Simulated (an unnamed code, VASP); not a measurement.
# YPb2 (Pb-Y-Pb stack, (100) layers): VASP beside the unnamed code

Aim: how closely do two programs agree when they are given the same cell, functional and k mesh? Of the first pair: The structure shown is the start of the unnamed-code relaxation below; VASP solves that cell, so the two are compared at the walk's first step.

Main program and level: unnamed code; plane waves, with VASP 6.6.1 beside it; PBEsol.

## (1) Starting point

The cell holds 3 atoms: 2 Pb and 1 Y. Cell: a = 3.603 Å, b = 3.603 Å, c = 33.991 Å, α = 90.0°, β = 90.0°, γ = 90.0°. It derives from YPb2. Vacuum lies along c. The height across the vacuum is the one that the program set for its solve, not the one typed.

## (2) the unnamed code: relaxation, PBEsol

The unnamed code runs on its PAW soft_1 files.

The two programs are compared at the cell with which this relaxation starts, whose forces are those of its first step.

Contents of input.yaml:

```yaml
crystal:
  lattice:
    - [3.60321, 0.0, 0.0]
    - [0.0, 3.60321, 0.0]
    - [0.0, 0.0, 16.09572]
  atoms:
    - { symbol: Pb, position: [0.0, 0.0, 0.34170585] }
    - { symbol: "Y", position: [0.5, 0.5, 0.5] }
    - { symbol: Pb, position: [0.0, 0.0, 0.65829415] }
  periodic: [true, true, false]
kpoints:
  mp_grid: { grid: [6, 6, 1] }
hamiltonian:
  xc: pbesol
  pseudopotentials: { kind: paw, paw: { folder: soft_1 }, xc_functional: pbe }
scf:
  occupations: { method: gaussian, width: 0.1 }
output:
  forces: true
  stress: true
  eigenvalues: true
relax:
  adjacent_minimum: "off"
  f_tol: 0.05
  max_steps: 80
  cell: { stress_2d_tol: 0.02 }
```

Launch:

```console
> dft run input.yaml --threads 4 --pin off --max-ram 12288MiB --backend cpu --events-out ev --progress --plain --runs-dir out
```

Numbers of over 12 decimals in the logs are rounded to 6 here.

The program printed:

```text
Warning: crystal.periodic: the lattice vector that does not repeat stood 0.000° off the slab's normal, 16.096 Å along it as the deck builds it. The run solves the slab on a vector along the normal, 33.991 Å long, with every atom where it was (on the deck's vector they left 11.00 Å outside them, and the widest stretch free of ions among them is 2.55 Å). A fractional position that the run reports is one of the run's ce [...]
The last accepted step is kept in <dir> (removed where the run ends without a failure and the disk answers)
crystal.periodic: the lattice vector that does not repeat stood 0.000° off the slab's normal, 16.096 Å along it as the deck builds it. The run solves the slab on a vector along the normal, 33.991 Å long, with every atom where it was (on the deck's vector they left 11.00 Å outside them, and the widest stretch free of ions among them is 2.55 Å). A fractional position that the run reports is one of the run's cell, which [...]
Engine: dft, aarch64-unknown-linux-gnu
Pseudopotentials: kind: paw
Pseudopotential: Pb, paw, valence charge 14, recommended cutoff 420 eV (normal), soft_1/Pb.paw
Pseudopotential: Y, paw, valence charge 11, recommended cutoff 420 eV (normal), soft_1/Y.paw
Functional definition: PBEsol
  exchange = pbesol_x
  correlation = pbesol_c
Crystal: 3 atoms, lattice volume = 441.315 Å³
Basis set: ecut = 420 eV, 8601 PW (Γ), exchange–correlation on 50×50×480 points (8 copies of the dense FFT grid, shifted against one another)
Bands: 24, of which v1, the nominal top of the filled ones, is band 20 counted from 1 (19 counted from 0)
Symmetry: 16 space group operations
Space group: P4/mmm (ITA 123), of the structure as read, at distance tolerance 7.6e-5 Å
k-points: 10 of 36
Non-local potential: Pb, projectors of the file, l = 0: 2, l = 1: 2, l = 2: 2, l = 3: 1
Non-local potential: Y, projectors of the file, l = 0: 3, l = 1: 2, l = 2: 2, l = 3: 1
PAW form: soft (Blöchl's): semilocal exchange-correlation on the pseudo side does not see the compensation charge
PAW frozen core: Pb, regenerated for the run's functional, and the local potential with it (the file was generated under x = pbe(κ = 0.804, μ = 0.219515), c = pbe(β = 0.066725))
PAW frozen core: Y, regenerated for the run's functional, and the local potential with it (the file was generated under x = pbe(κ = 0.804, μ = 0.219515), c = pbe(β = 0.066725))
PAW one-centre angular grid: Pb, 590 points (default); XC on 64 Gauss nodes
PAW one-centre angular grid: Y, 590 points (default); XC on 64 Gauss nodes
Initial density: superposition of atomic densities (neutral atoms: chi_scale 0, normalization atom)
Initial wavefunctions: pseudopotential atomic-orbital guess
Functional: x = pbesol(κ = 0.804, μ = 0.123457), c = pbesol(β = 0.046)
iter 1 solved again at ethr=2.76e-3 eV; its pass at ethr=3.10e-3 eV (dr2=1.07e0 eV) is discarded
[...]
Basis set: ecut = 420 eV, 7353 PW (Γ), exchange–correlation on 50×50×480 points (8 copies of the dense FFT grid, shifted against one another)
iter 1 solved again at ethr=1.30e-5 eV; its pass at ethr=3.10e-3 eV (dr2=5.09e-3 eV) is discarded
SCF iter   1: F=—  HF=-27309.539199 eV  |F-HF|=—  |Δ(HF+E_count)|=         —  Δρ=1.03e-3  dr2=4.49e-3  ethr=1.30e-5  ⟨swp⟩=3.9  Hψ=2129  notcnv=0
preconditioner: auto → LDOS  [metal: Δε(μ)=0.072 eV  Ē_g=13.875 eV  σ=0.100 eV  W_gap=0.37  n_scr=20 (ndim 8)  ℏωp=10.7 eV  f_vac=0.721  D(μ)=5.09/eV (n_scr^D=16)  β→1.0]
SCF iter   2: F=—  HF=-27309.538774 eV  |F-HF|=—  |Δ(HF+E_count)|=   4.25e-4  Δρ=2.85e-4  dr2=1.83e-3  ethr=1.15e-5  ⟨swp⟩=2.7  Hψ=370  notcnv=0
SCF iter   3: F=—  HF=-27309.538736 eV  |F-HF|=—  |Δ(HF+E_count)|=   3.77e-5  Δρ=1.13e-4  dr2=2.23e-4  ethr=4.69e-6  ⟨swp⟩=2.0  Hψ=309  notcnv=0
SCF iter   4: F=—  HF=-27309.538758 eV  |F-HF|=—  |Δ(HF+E_count)|=   2.21e-5  Δρ=3.98e-5  dr2=5.35e-6  ethr=5.72e-7  ⟨swp⟩=2.9  Hψ=398  notcnv=0
SCF iter   5: F=—  HF=-27309.538497 eV  |F-HF|=—  |Δ(HF+E_count)|=   2.62e-4  Δρ=1.00e-5  dr2=3.00e-7  ethr=1.37e-8  ⟨swp⟩=3.3  Hψ=564  notcnv=0
SCF iter   6: F=-27309.538497 eV  HF=-27309.538497 eV  |F-HF|=3.14e-8  |Δ(HF+E_count)|=   6.18e-7  Δρ=3.02e-6  dr2=6.68e-8  ethr=1.90e-10  ⟨swp⟩=11.6  Hψ=1589  notcnv=0
SCF 5 converged in 6 iterations: F = -27309.538497 eV  dr2 = 6.68e-8
relax step   5: F+E_penalty+E_count = -27309.53849716 eV  Δ(F+E_penalty+E_count) = -4.850e-3 eV  max|allowed force component| = 7.681e-3 eV/Å  Δτ_max = 0.0584 Å  P = -0.094 N/m  Ω = 373.758 Å³  energy of the carried Pulay correction = +1.863e-3 eV  fix = [c, alpha, beta]  reactions: c +0.000 N/m  (6 SCF iters, dr2 threshold 7.43e-8 eV, accepted)
[...]
relax step   6: F+E_penalty+E_count = -27309.53859379 eV  Δ(F+E_penalty+E_count) = -9.663e-5 eV  max|allowed force component| = 3.428e-3 eV/Å  Δτ_max = 0.0018 Å  P = -0.007 N/m  Ω = 372.832 Å³  energy of the carried Pulay correction = +1.893e-3 eV  fix = [c, alpha, beta]  reactions: c +0.000 N/m  (6 SCF iters, dr2 threshold 9.72e-9 eV, accepted)
[...]
relax step   7: F+E_penalty+E_count = -27309.53731211 eV  Δ(F+E_penalty+E_count) = +1.282e-3 eV  max|allowed force component| = 3.335e-3 eV/Å  Δτ_max = 0.0000 Å  P = -0.019 N/m  Ω = 372.832 Å³  fix = [c, alpha, beta]  reactions: c +0.000 N/m  stress off target by 1.88e-2 N/m on what of the cell is left free  SCF on the basis re-selected at this cell (its energy is not comparable with the rows above)  (8 SCF iters)
basis re-selected at this cell: Δ(F+E_penalty+E_count) = +1.282e-3 eV, ΔP = -0.012 N/m vs the last step (what re-selecting the basis moved, of the pressure what is left beyond the Pulay correction that the steps carried, after the strain that the cell walked since its last selection, with what the two solves' SCF thresholds leave and, on support functions, any second-order correction that the steps lacked; it is no measure of the basis error at this ecutwfc). The dense FFT grid was sized anew with the basis: this SCF ran on 24×24×240 points, the steps before it on 25×25×240, so part of this shift can come from that change (see relax.cell in the input reference). [rest of the remark cut]
SCF converged after 8 iterations
Free energy (F): -27309.537312 eV
Harris-Foulkes:  -27309.537312 eV  (|F-HF|=2.55e-11)
Internal energy: -27309.510879 eV  (E = F + TS)
E sigma→0 (E₀):  -27309.524095 eV
Entropy (-TS):   -0.026433 eV (-8.811 meV/atom)
Fermi energy:    -4.835568 eV
--- Per-component energies (eV) ---
  E_band       = -770.661048
  E_kinetic    = 905.427035
  E_local      = -78136.874301  (includes V_loc(G=0)·N_el)
  E_nonlocal   = 643.395312
  E_hartree    = 38441.661819
  E_xc         = -584.799594
  E_vxc        = -480.330501  (∫ρ·V_xc dr)
  E_paw        = -23252.770747  (= ΣΔE_a)
  E_vpaw       = -585.602255  (= ΣTr[D̂ρ^β])
  E_aug_tail   = 0.000006  (compensation charges beyond the density's cutoff)
  E_ewald      = 34674.176478
  E_core_change = 0.273114  (= ΣΔE_core)
  E_smearing   = -0.026433  (= −TS)
  E_closure    = 0.000000  (closes the sum)
  Σ components = -27309.537312   (vs F -27309.537312, Δ=0.00e0)
--- Forces (eV/Å), atoms counted from 1 ---
  atom   1  Pb     0.00000000     0.00000000     0.00333538
  atom   2  Y     -0.00000000     0.00000000     0.00000000
  atom   3  Pb    -0.00000000     0.00000000    -0.00333538
  max |Σ_I F_I| component: 6.86e-25 eV/Å
--- 2D stress c σ (N/m, compression-positive) ---
       -0.018816       0.000000       0.000000
        0.000000      -0.018816       0.000000
        0.000000       0.000000       0.000000
  P = ½ c Tr σ = -0.0188 N/m
--- Band table (eV; the first three rows and the last of 10) ---
  k-point 0: bands = [... 16 lower, -8.0988, -5.6714, -4.9932, -4.2845, -1.8491 (-1.8491°), -1.8491 (-1.8491°), -0.7001, -0.4000]
  k-point 1: bands = [... 16 lower, -7.5929, -5.5872, -4.7881, -4.0342, -3.1047, -2.1554, -1.6009, -0.5823]
  k-point 2: bands = [... 16 lower, -6.7555, -6.1755, -6.0560, -5.0897, -4.1978, -1.7752, -1.6586, -1.0444]
  k-point 9: bands = [... 16 lower, -6.5228, -6.5228, -5.8256, -5.6709, -5.6709, -2.9839, -1.7535, -1.7535]
  ° read free of the cell's end (the report's vacuum.weakly_bound_levels)
--- Relaxed structure (6 steps of the walk, 6 accepted, 1 SCFs on fresh bases) ---
  F+E_penalty+E_count = -27309.53731211 eV   max|allowed force component| = 3.335e-3 eV/Å   (the final SCF, on the basis selected at the relaxed cell)
  cell:  # Å, volume = 372.8315 Å³
    - [3.311857, 0, 0.0]
    - [0, 3.311857, 0.0]
    - [0.0, 0.0, 33.991433264152]
  atoms:
    - { symbol: Pb, position: [0, 0, 0.164207] }
    - { symbol: Y, position: [0.500000, 0.500000, 0.236761] }
    - { symbol: Pb, position: [0, 0, 0.309316] }
```

Wall time 17 s (4 threads of Arm Neoverse V2, shared host); peak memory 0.73 GiB.

## (3) VASP: single point, PBEsol, start cell, pair 1

The same cell, functional, mesh and smearing now go to VASP, with its own data sets.

Lines of VASP's logs that name or quote its potential files are left out.

Contents of INCAR:

```
SYSTEM = YPb2
PREC = Accurate
ENCUT = 400
EDIFF = 1E-06
NELM = 120
ISMEAR = 0
SIGMA = 0.1
LREAL = .FALSE.
ALGO = Normal
GGA = PS
NBANDS = 25
LASPH = .TRUE.
LORBIT = 11
LWAVE = .FALSE.
LCHARG = .FALSE.
ISIF = 2
LDIPOL = .TRUE.
IDIPOL = 3
DIPOL = 0.5 0.5 0.237
LVHAR = .TRUE.
GGA_COMPAT = .FALSE.
NELMDL = -8
KPAR = 2
```

Contents of POSCAR:

```
YPb2
1.0
    3.6032100000      0.0000000000      0.0000000000
    0.0000000000      3.6032100000      0.0000000000
    0.0000000000      0.0000000000     33.9914330000
Pb Y
2 1
Direct
    0.0000000000      0.0000000000      0.1618055349
    0.0000000000      0.0000000000      0.3117173083
    0.5000000000      0.5000000000      0.2367614216
```

Contents of KPOINTS:

```
Automatic mesh
0
Gamma
6 6 1
0 0 0
```

PAW data sets: Pb_d and Y_sv (PBE family, release 64).

Launch:

```console
> mpirun -np 2 vasp_std
```

The program printed:

```text
[banner, memory and clock lines left out]
running    2 mpi-ranks, on    1 nodes
 distrk:  each k-point on    1 cores,    2 groups
 distr:  one band on    1 cores,    1 groups

 POSCAR found type information on POSCAR PbY
 POSCAR found :  2 types and       3 ions
|                                                                             |
|               ----> ADVICE to this user running VASP <----                  |
|                                                                             |
|     You enforced a specific xc type in the INCAR file but a different       |
|     [... a line on the potential file left out ...]
|     I HOPE YOU KNOW WHAT YOU ARE DOING!                                     |
|                                                                             |

 LDA part: xc-table for (Slater+PW92), standard interpolation
 POSCAR, INCAR and KPOINTS ok, starting setup
 FFT: planning ... GRIDC
 FFT: planning ... GRID_SOFT
 FFT: planning ... GRID
 WAVECAR not read
 entering main loop
       N       E                     dE             d eps       ncg     rms          rms(c)
DAV:   1     0.295479817610E+03    0.29548E+03   -0.15503E+04   652   0.992E+02
DAV:   2     0.105572086873E+02   -0.28492E+03   -0.28228E+03   595   0.342E+02
DAV:   3    -0.135659535905E+02   -0.24123E+02   -0.24080E+02   805   0.111E+02
DAV:   4    -0.149903760290E+02   -0.14244E+01   -0.14225E+01   782   0.295E+01
DAV:   5    -0.150864629456E+02   -0.96087E-01   -0.96062E-01   807   0.423E+00
DAV:   6    -0.150886313222E+02   -0.21684E-02   -0.21682E-02   759   0.662E-01
DAV:   7    -0.150887067301E+02   -0.75408E-04   -0.75405E-04   800   0.112E-01
DAV:   8    -0.150887094374E+02   -0.27073E-05   -0.27070E-05   767   0.227E-02    0.206E+01
DAV:   9    -0.146138609624E+02    0.47485E+00   -0.11093E+00   575   0.403E+00    0.147E+01
DAV:  10    -0.145443936296E+02    0.69467E-01   -0.15946E+00   563   0.702E+00    0.364E+00
DAV:  11    -0.144981206156E+02    0.46273E-01   -0.29766E-01   641   0.336E+00    0.105E+00
DAV:  12    -0.144953430165E+02    0.27776E-02   -0.45165E-02   628   0.117E+00    0.293E-01
DAV:  13    -0.144947726269E+02    0.57039E-03   -0.67549E-03   659   0.361E-01    0.128E-01
DAV:  14    -0.144948034035E+02   -0.30777E-04   -0.10481E-03   715   0.102E-01    0.123E-01
[...]
DAV:  21    -0.144954616884E+02   -0.28679E-04   -0.19502E-06   437   0.533E-03    0.416E-03
DAV:  22    -0.144954701790E+02   -0.84906E-05   -0.21584E-07   392   0.357E-03    0.131E-03
DAV:  23    -0.144954770965E+02   -0.69175E-05   -0.18161E-07   382   0.209E-03    0.939E-04
DAV:  24    -0.144954820106E+02   -0.49141E-05   -0.10510E-07   363   0.208E-03    0.814E-04
DAV:  25    -0.144954839208E+02   -0.19102E-05   -0.81803E-08   378   0.866E-04    0.127E-04
DAV:  26    -0.144954857914E+02   -0.18706E-05   -0.47792E-08   349   0.580E-04    0.134E-04
DAV:  27    -0.144954868103E+02   -0.10188E-05   -0.22779E-08   324   0.584E-04    0.155E-04
DAV:  28    -0.144954870891E+02   -0.27887E-06   -0.19108E-09   285   0.417E-04
   1 F= -.14495487E+02 E0= -.14483900E+02  d E =-.231740E-01
```

Hardware: 2 MPI ranks of Intel Xeon Platinum 8559C (Emerald Rapids), shared host.

From OUTCAR (step 3):

```text
ion  position               nearest neighbor table
   1  0.000  0.000  0.162-   3 3.60   3 3.60   3 3.60   3 3.60
   2  0.000  0.000  0.312-   3 3.60   3 3.60   3 3.60   3 3.60
   3  0.500  0.500  0.237-   2 3.60   2 3.60   2 3.60   2 3.60   1 3.60   1 3.60   1 3.60   1 3.60

  LATTYP: Found a simple tetragonal cell.
 ALAT       =     3.6032100000
 C/A-ratio  =     9.4336530483

 Subroutine GETGRP returns: Found 16 space group operations
 (whereof  8 operations were pure point group operations)

The static configuration has the point symmetry C_4v.
 The point group associated with its full space group is D_4h.

 Found     10 irreducible k-points:

   k-points           NKPTS =     10   k-points in BZ     NKDIM =     10   number of bands    NBANDS=     25

   dimension x,y,z NGX =    24 NGY =   24 NGZ =  224
   dimension x,y,z NGXF=    48 NGYF=   48 NGZF=  448

   ENCUT  =  400.0 eV  29.40 Ry    5.42 a.u.   5.88  5.88 55.43*2*pi/ulx,y,z

   NELECT =      39.0000    total number of electrons

 k-points in reciprocal lattice and weights: Automatic mesh
   0.00000000  0.00000000  0.00000000       0.028
   0.16666667  0.00000000  0.00000000       0.111
   0.33333333  0.00000000  0.00000000       0.111
   0.50000000  0.00000000  0.00000000       0.056
   0.16666667  0.16666667  0.00000000       0.111
   0.33333333  0.16666667  0.00000000       0.222
   0.50000000  0.16666667  0.00000000       0.111
   0.33333333  0.33333333  0.00000000       0.111
   0.50000000  0.33333333  0.00000000       0.111
   0.50000000  0.50000000  0.00000000       0.028

 dipolmoment           0.000000      0.000000      0.000001 electrons x Angstroem

 average (electrostatic) potential at core
       1 -99.0238       2 -99.0238       3 -43.6334

 E-fermi :  -2.5691

 k-point     1 :       0.0000    0.0000    0.0000
  band No.  band energies     occupation
    ...
     14     -18.6417      2.00000
     15     -11.5584      2.00000
     16     -11.2852      2.00000
     17      -5.4549      2.00000
     18      -3.0203      2.00000
     19      -2.5060      0.37220
     20      -1.6625      0.00000
     21      -0.2321      0.00000
     22      -0.2321      0.00000
     23       1.1197      0.00000
    ...

 k-point     2 :       0.1667    0.0000    0.0000
  band No.  band energies     occupation
    ...
     14     -18.6407      2.00000
     15     -11.2772      2.00000
     16     -11.0509      2.00000
     17      -5.0650      2.00000
     18      -2.9566      2.00000
     19      -2.4580      0.11628
     20      -1.6076      0.00000
     21      -1.2355      0.00000
     22      -0.4293      0.00000
     23      -0.0337      0.00000
    ...

 k-point     3 :       0.3333    0.0000    0.0000
  band No.  band energies     occupation
    ...
     16     -10.4522      2.00000
     17      -4.4769      2.00000
     18      -3.5899      2.00000
     19      -3.5464      2.00000
     20      -2.7209      1.96817
     21      -1.8885      0.00000
     22      -0.0568      0.00000
     23       0.1922      0.00000
     24       0.4205      0.00000
     25       0.9432      0.00000

  Total       -4.3951562     -4.3951562     -3.1160323      0.0000000      0.0000000      0.0000000
  in kB      -15.9564499    -15.9564499    -11.3126385      0.0000000      0.0000000      0.0000000
  external PRESSURE =     -14.4085128 kB  Pullay stress =       0.0000000 kB

  energy-cutoff  :      400.00
  volume of cell :      441.31
      direct lattice vectors                 reciprocal lattice vectors
     3.603210000  0.000000000  0.000000000     0.277530313  0.000000000  0.000000000
     0.000000000  3.603210000  0.000000000     0.000000000  0.277530313  0.000000000
     0.000000000  0.000000000 33.991433000     0.000000000  0.000000000  0.029419177

 POSITION                                       TOTAL-FORCE (eV/Angst)
 -----------------------------------------------------------------------------------
      0.00000      0.00000      5.50000        -0.000000      0.000000      0.604139
      0.00000      0.00000     10.59572        -0.000000     -0.000000     -0.604139
      1.80160      1.80160      8.04786         0.000000      0.000000      0.000000
 -----------------------------------------------------------------------------------
    total drift:                                0.000000     -0.000000      0.000037

  FREE ENERGIE OF THE ION-ELECTRON SYSTEM (eV)
  ---------------------------------------------------
  free  energy   TOTEN  =       -14.4954870891 eV

  energy  without entropy=      -14.4723131389  energy(sigma->0) =      -14.48390011

 vacuum level on the upper side and lower side of the slab         2.127         2.127

 total charge
# of ion       s       p       d       f       tot
--------------------------------------------------
    1        1.363   0.763   9.794   0.000  11.921
    2        1.363   0.763   9.794   0.000  11.921
    3        2.223   6.212   0.803   0.009   9.247
--------------------------------------------------
tot          4.949   7.738  20.392   0.009  33.088

[... 3 further parts left out ...]
```

The run ends at a pressure of -1.44 GPa, with forces up to 0.60 eV/Å.

## (4) Side by side

Known differences besides the potentials themselves: the unnamed code cuts the interaction across the vacuum, VASP repeats the sheet with a dipole correction (LDIPOL); the cutoff is 420 eV in the unnamed code and 400 eV in VASP; the unnamed code makes its cores anew for this functional, VASP keeps those of its PBE data sets. Total energies have different zeros and are not compared.

Forces (eV/Å; atoms numbered as in POSCAR):

```
atom       unnamed x, y, z          VASP x, y, z
 Pb1   0.000, 0.000, 0.602   0.000, 0.000, 0.604
 Pb2  0.000, 0.000, -0.602  0.000, 0.000, -0.604
  Y3   0.000, 0.000, 0.000   0.000, 0.000, 0.000
```

The forces differ by 1.0 meV/Å r.m.s., which is 0.3 % of the r.m.s. force of 0.285 eV/Å (both taken over all components). Where the cell holds vacuum, a pressure given here is an average over it and none of the material.

## (5) the unnamed code: relaxation, PBEsol

This run makes the geometry at which the two programs are then compared.

The structure compared here is the end of the unnamed-code relaxation.

This is the run of step 2 again, met here at its other cell.

(Part 1 of 2 ends here.)

[Lines on the potential files, build, host, timing and source positions are cut from VASP's logs without a mark.]

[Logs are printed without paths, hosts, clocks, repeated set-up lines and the standing remarks that a program may print on its own settings, such as how far it seeks lower states.]

[Hosts, paths, dates, database ids (printed as entryN), source tags and the programs' standing remarks are cut or masked in the printed files.]
